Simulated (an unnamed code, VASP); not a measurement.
## Cross-check of PtSe2 between VASP and the unnamed code

Wanted: the spread between two codes on one cell, functional and k mesh. The start cell is built, not measured: As first built, before any earlier steps moved the atoms: it takes the PtS2 structure with some of its atoms replaced by other elements, volume scaled by an estimate. The cell comes out of the VASP series on this material, whose earlier steps may have relaxed, scaled or displaced it; both programs get it as it stands.

Calculated with the unnamed code; plane waves, with VASP 6.6.1 beside it; relaxation of cell and atoms at RPBE.

## 1. Starting point

It takes space group P-3m1 (No. 164, trigonal). Conventional cell: a = 3.779 Å, b = 3.779 Å, c = 7.445 Å, α = 90.00°, β = 90.00°, γ = 120.00°. Nearest to Pt lie 6 Se at 2.54 Å. Nearest to Se lie 3 Pt at 2.54 Å. As first built, before any earlier steps moved the atoms: sites of the PtS2 structure (space group 164) filled with other elements, volume scaled by an estimate. Farther neighbours and most contacts between anions are not listed.

## 2. VASP: relaxation of cell and atoms, RPBE

The relaxed volume is the usual yardstick between codes: its relative difference is about their pressure difference at one cell divided by the bulk modulus.

Lines of VASP's logs that name or quote its potential files are left out.

Input file INCAR:

```
SYSTEM = PtSe2
PREC = Accurate
ENCUT = 400
EDIFF = 1E-06
NELM = 100
ISMEAR = 0
SIGMA = 0.05
LREAL = .FALSE.
ALGO = Normal
GGA = RP
NBANDS = 17
LORBIT = 11
LWAVE = .FALSE.
LCHARG = .FALSE.
IBRION = 2
NSW = 60
ISIF = 3
EDIFFG = -0.01
```

Input file POSCAR:

```
PtSe2
1.0
    3.7790759213      0.0000000000      0.0000000000
   -1.8895379607      3.2727755983      0.0000000000
    0.0000000000      0.0000000000      7.4447381518
Pt Se
1 2
Direct
    0.0000000000      0.0000000000      0.0000000000
    0.3333333300      0.6666666700      0.1755799953
    0.6666666700      0.3333333300      0.8244200047
```

Input file KPOINTS:

```
Automatic mesh
0
Gamma
6 6 3
0 0 0
```

PAW data sets: Pt and Se (PBE family, release 64).

On the command line:

```
$ mpirun -np 1 vasp_std
```

Some long numbers in the logs are rounded to 6 decimals here.

The log of the run:

```text
[banner, memory and clock lines left out]
running    1 mpi-ranks, on    1 nodes
 distrk:  each k-point on    1 cores,    1 groups
 distr:  one band on    1 cores,    1 groups

 POSCAR found type information on POSCAR PtSe
 POSCAR found :  2 types and       3 ions
|                                                                             |
|               ----> ADVICE to this user running VASP <----                  |
|                                                                             |
|     You enforced a specific xc type in the INCAR file but a different       |
|     [... a line on the potential file left out ...]
|     I HOPE YOU KNOW WHAT YOU ARE DOING!                                     |
|                                                                             |

 LDA part: xc-table for (Slater+PW92), standard interpolation
 POSCAR, INCAR and KPOINTS ok, starting setup
 FFT: planning ... GRIDC
 FFT: planning ... GRID_SOFT
 FFT: planning ... GRID
 WAVECAR not read
 entering main loop
       N       E                     dE             d eps       ncg     rms          rms(c)
DAV:   1     0.105105156746E+03    0.10511E+03   -0.81226E+03   586   0.866E+02
DAV:   2    -0.829091480097E+01   -0.11340E+03   -0.11012E+03   737   0.187E+02
DAV:   3    -0.138256875215E+02   -0.55348E+01   -0.55051E+01   738   0.446E+01
DAV:   4    -0.138816671836E+02   -0.55980E-01   -0.55960E-01   737   0.482E+00
DAV:   5    -0.138826430065E+02   -0.97582E-03   -0.97570E-03   760   0.600E-01    0.114E+01
DAV:   6    -0.133062338608E+02    0.57641E+00   -0.43197E+00   591   0.193E+01    0.667E+00
DAV:   7    -0.131055460254E+02    0.20069E+00   -0.88883E-01   595   0.922E+00    0.337E+00
DAV:   8    -0.130940858306E+02    0.11460E-01   -0.64084E-02   690   0.171E+00    0.741E-01
DAV:   9    -0.130910438396E+02    0.30420E-02   -0.11250E-02   678   0.103E+00    0.201E-01
DAV:  10    -0.130914225555E+02   -0.37872E-03   -0.26616E-03   680   0.301E-01    0.658E-02
DAV:  11    -0.130914306062E+02   -0.80507E-05   -0.90038E-05   679   0.825E-02    0.354E-02
DAV:  12    -0.130914325133E+02   -0.19072E-05   -0.46360E-05   630   0.526E-02    0.440E-03
DAV:  13    -0.130914331068E+02   -0.59348E-06   -0.37494E-06   709   0.126E-02
   1 F= -.13091433E+02 E0= -.13091433E+02  d E =-.130914E+02
[... from here on, the cycles between the ionic steps are left out ...]
   2 F= -.13091435E+02 E0= -.13091435E+02  d E =-.197058E-05
   3 F= -.13091443E+02 E0= -.13091443E+02  d E =-.102869E-04
   4 F= -.13091444E+02 E0= -.13091444E+02  d E =-.103949E-04
   5 F= -.13091441E+02 E0= -.13091441E+02  d E =-.754674E-05
   6 F= -.13091443E+02 E0= -.13091443E+02  d E =-.965320E-05
   7 F= -.13091443E+02 E0= -.13091443E+02  d E =-.996069E-05
   8 F= -.13091465E+02 E0= -.13091465E+02  d E =-.220712E-04
   9 F= -.13091528E+02 E0= -.13091528E+02  d E =-.846629E-04
 curvature:  -4.75 expect dE=-0.121E-03 dE for cont linesearch -0.622E-04
 ZBRENT: increasing intervall
 opt :   9.2164  next Energy=   -13.091642 (dE=-0.199E-03)
 bond charge predicted
       N       E                     dE             d eps       ncg     rms          rms(c)
DAV:   1    -0.130939722868E+02   -0.24443E-02   -0.94788E-02   586   0.201E+00    0.295E-01
DAV:   2    -0.130922336706E+02    0.17386E-02   -0.10575E-02   580   0.978E-01    0.143E-01
DAV:   3    -0.130918003797E+02    0.43329E-03   -0.75225E-04   628   0.282E-01    0.551E-02
DAV:   4    -0.130916540515E+02    0.14633E-03   -0.70287E-04   656   0.134E-01    0.272E-02
DAV:   5    -0.130916480045E+02    0.60470E-05   -0.24834E-05   623   0.345E-02    0.165E-02
DAV:   6    -0.130916412372E+02    0.67673E-05   -0.12170E-05   646   0.245E-02    0.418E-03
DAV:   7    -0.130916401031E+02    0.11342E-05   -0.12888E-06   549   0.936E-03    0.163E-03
DAV:   8    -0.130916398829E+02    0.22017E-06   -0.44925E-07   463   0.519E-03
  10 F= -.13091640E+02 E0= -.13091640E+02  d E =-.196815E-03
 curvature:  -8.72 expect dE=-0.202E-03 dE for cont linesearch -0.857E-04
 trial: gam=-0.01326 g(F)=  0.836E-05 g(S)=  0.148E-04 ort = 0.197E-04 (trialstep = 0.258E+01)
 search vector abs. value=  0.226E-04
 reached required accuracy - stopping structural energy minimisation
```

Parts of OUTCAR (step 2):

```text
ion  position               nearest neighbor table
   1  0.000  0.000  0.000-   2 2.54   3 2.54   3 2.54   2 2.54   3 2.54   2 2.54
   2  0.333  0.667  0.176-   1 2.54   1 2.54   1 2.54
   3  0.667  0.333  0.824-   1 2.54   1 2.54   1 2.54

  LATTYP: Found a hexagonal cell.
 ALAT       =     3.7790759213
 C/A-ratio  =     1.9699890415

 Subroutine GETGRP returns: Found 12 space group operations
 (whereof 12 operations were pure point group operations)

The static configuration has the point symmetry D_3d.

 Found     17 irreducible k-points:

   k-points           NKPTS =     17   k-points in BZ     NKDIM =     17   number of bands    NBANDS=     17

   dimension x,y,z NGX =    28 NGY =   28 NGZ =   50
   dimension x,y,z NGXF=    56 NGYF=   56 NGZF=  100

   ENCUT  =  400.0 eV  29.40 Ry    5.42 a.u.   6.16  6.16 12.14*2*pi/ulx,y,z

   NELECT =      22.0000    total number of electrons

 k-points in reciprocal lattice and weights: Automatic mesh
   0.00000000  0.00000000  0.00000000       0.009
   0.16666667  0.00000000  0.00000000       0.056
   0.33333333 -0.00000000  0.00000000       0.056
   0.50000000  0.00000000  0.00000000       0.028
   0.16666667  0.16666667  0.00000000       0.056
   0.33333333  0.16666667  0.00000000       0.111
   0.33333333  0.33333333  0.00000000       0.019
   0.00000000  0.00000000  0.33333333       0.019
   0.16666667  0.00000000  0.33333333       0.056
[...]
-0.16666667  0.50000000  0.33333333       0.111
   0.33333333  0.33333333  0.33333333       0.037

 average (electrostatic) potential at core
       1 -72.4451       2 -56.5185       3 -56.5185

 E-fermi :   1.9814

 k-point     1 :       0.0000    0.0000    0.0000
  band No.  band energies     occupation
    ...
      7      -1.0526      2.00000
      8       0.4399      2.00000
      9       1.3598      2.00000
     10       1.6039      2.00000
     11       1.6039      2.00000
     12       4.4892      0.00000
     13       4.4892      0.00000
     14       5.9750      0.00000
     15       7.2272      0.00000
     16       9.5868      0.00000
    ...

 k-point     2 :       0.1667    0.0000    0.0000
  band No.  band energies     occupation
    ...
      7      -1.2185      2.00000
      8      -0.2232      2.00000
      9       1.3978      2.00000
     10       1.5297      2.00000
     11       1.6754      2.00000
     12       3.3014      0.00000
     13       4.2063      0.00000
     14       7.0355      0.00000
     15       7.9207      0.00000
     16       9.0167      0.00000
    ...

 k-point     3 :       0.3333   -0.0000    0.0000
  band No.  band energies     occupation
    ...
      7      -1.1754      2.00000
      8      -0.5273      2.00000
      9       0.3493      2.00000
     10       0.7880      2.00000
     11       1.1215      2.00000
     12       3.4361      0.00000
     13       4.1789      0.00000
     14       6.7467      0.00000
     15       8.2682      0.00000
     16       9.3654      0.00000
    ...

  Total       -0.0195500     -0.0195500      0.0124314      0.0000000     -0.0000000     -0.0000000
  in kB       -0.3381683     -0.3381682      0.2150325      0.0000000     -0.0000000     -0.0000000
  external PRESSURE =      -0.1537680 kB  Pullay stress =       0.0000000 kB

  energy-cutoff  :      400.00
  volume of cell :       92.62
      direct lattice vectors                 reciprocal lattice vectors
     3.780539977 -0.000000000  0.000000000     0.264512479  0.152716358 -0.000000000
    -1.890269989  3.274043508 -0.000000000     0.000000000  0.305432716 -0.000000000
     0.000000000  0.000000000  7.483198664    -0.000000000  0.000000000  0.133632694

 POSITION                                       TOTAL-FORCE (eV/Angst)
 -----------------------------------------------------------------------------------
      3.78054     -0.00000      7.48320         0.000000      0.000000      0.000000
     -0.00000      2.18270      1.30697        -0.000000      0.000000     -0.009310
      1.89027      1.09135      6.17622         0.000000     -0.000000      0.009310
 -----------------------------------------------------------------------------------
    total drift:                                0.000000      0.000000      0.000000

  FREE ENERGIE OF THE ION-ELECTRON SYSTEM (eV)
  ---------------------------------------------------
  free  energy   TOTEN  =       -13.0916398829 eV

  energy  without entropy=      -13.0916398829  energy(sigma->0) =      -13.09163988

 reached required accuracy - stopping structural energy minimisation

 total charge
# of ion       s       p       d       tot
------------------------------------------
    1        0.661   0.661   7.972   9.294
    2        1.476   2.238   0.052   3.766
    3        1.476   2.238   0.052   3.766
--------------------------------------------------
tot          3.614   5.137   8.076  16.826

[... 3 further parts left out ...]
```

CONTCAR:

```
PtSe2
   1.00000000000000
     3.7805399773517481   -0.0000000000000220    0.0000000000000003
    -1.8902699887259125    3.2740435078566623   -0.0000000000000002
     0.0000000000000001    0.0000000000000000    7.4831986639691532
  Pt              Se
     1     2
Direct
     1.0000000000000000    0.0000000000000000    1.0000000000000000
     0.3333333300000021    0.6666666699999979    0.1746544516984830
     0.6666666699999979    0.3333333300000021    0.8253455483015170
```

The bonds form layers, held to each other by dispersion, which RPBE lacks, so the spacing between them is unreliable. The run keeps the 12 symmetry operations of its start, so it cannot find a distortion of lower symmetry.

## A fault in the set-up: LASPH was left off

The input of VASP's cell relaxation in step 2 doesn't set LASPH, which is off by default. Inside the PAW spheres, exchange and correlation then miss part of what the density's non-spherical shape contributes. That usually matters most for d and f shells, such as those of Pt, and VASP doesn't warn of it.

The rerun turns LASPH on. Its thresholds are tighter too, and the first input is also run with tightened thresholds, to tell their effect from the setting's. Changes to INCAR:

```diff
-EDIFF = 1E-06
+EDIFF = 1E-08
-NELM = 100
+NELM = 300
-NSW = 60
+NSW = 200
-EDIFFG = -0.01
+EDIFFG = -0.0035
+KPAR = 2
+LASPH = .TRUE.
```

KPAR shares the k points among the ranks. Started by `mpirun -np 2 vasp_std`, it ends with:

```text
DAV:   5    -0.131106706450E+02    0.51942E-07   -0.27809E-08   602   0.981E-04    0.345E-04
DAV:   6    -0.131106706196E+02    0.25384E-07   -0.80983E-09   506   0.534E-04    0.824E-05
DAV:   7    -0.131106706122E+02    0.74117E-08   -0.19715E-09   549   0.260E-04
  20 F= -.13110671E+02 E0= -.13110671E+02  d E =-.187745E-05
 trial-energy change:   -0.000002  1 .order   -0.000002   -0.000003   -0.000002
 step:   1.1329(harm=  1.1329)  dis= 0.00042  next Energy=   -13.110672 (dE=-0.324E-05)
 reached required accuracy - stopping structural energy minimisation
```

The runs side by side:

| run | LASPH | volume (Å³/atom) | lattice constant a (Å) | lattice constant c (Å) |
| --- | --- | --- | --- | --- |
| first run | off | 30.875 | 3.781 | 7.483 |
| tighter thresholds | off | 31.511 | 3.780 | 7.641 |
| rerun | on | 31.392 | 3.780 | 7.613 |

The first run was on 1 MPI rank of Intel Xeon 6975P-C (Granite Rapids), shared host. The new runs used another build of VASP 6.6.1, on 2 MPI ranks of AMD EPYC (Zen 3) in a virtual machine, shared host.

The volume goes from 30.875 to 31.392 Å³/atom (+1.7 %) and the lattice constant c goes from 7.483 to 7.613 Å (+1.7 %). The second row already has most of that change, so it comes mainly from how the first run was converged. The new values replace the first ones. The other numbers above are still those of the first settings.

[end of part 1 of 2]

[Lines on the potential files, build, host, timing and source positions are cut from VASP's logs without a mark.]

[Logs are printed without paths, hosts, clocks, repeated set-up lines and the standing remarks that a program may print on its own settings, such as how far it seeks lower states.]

[Hosts, paths, dates, database ids (printed as entryN), source tags and the programs' standing remarks are cut or masked in the printed files.]
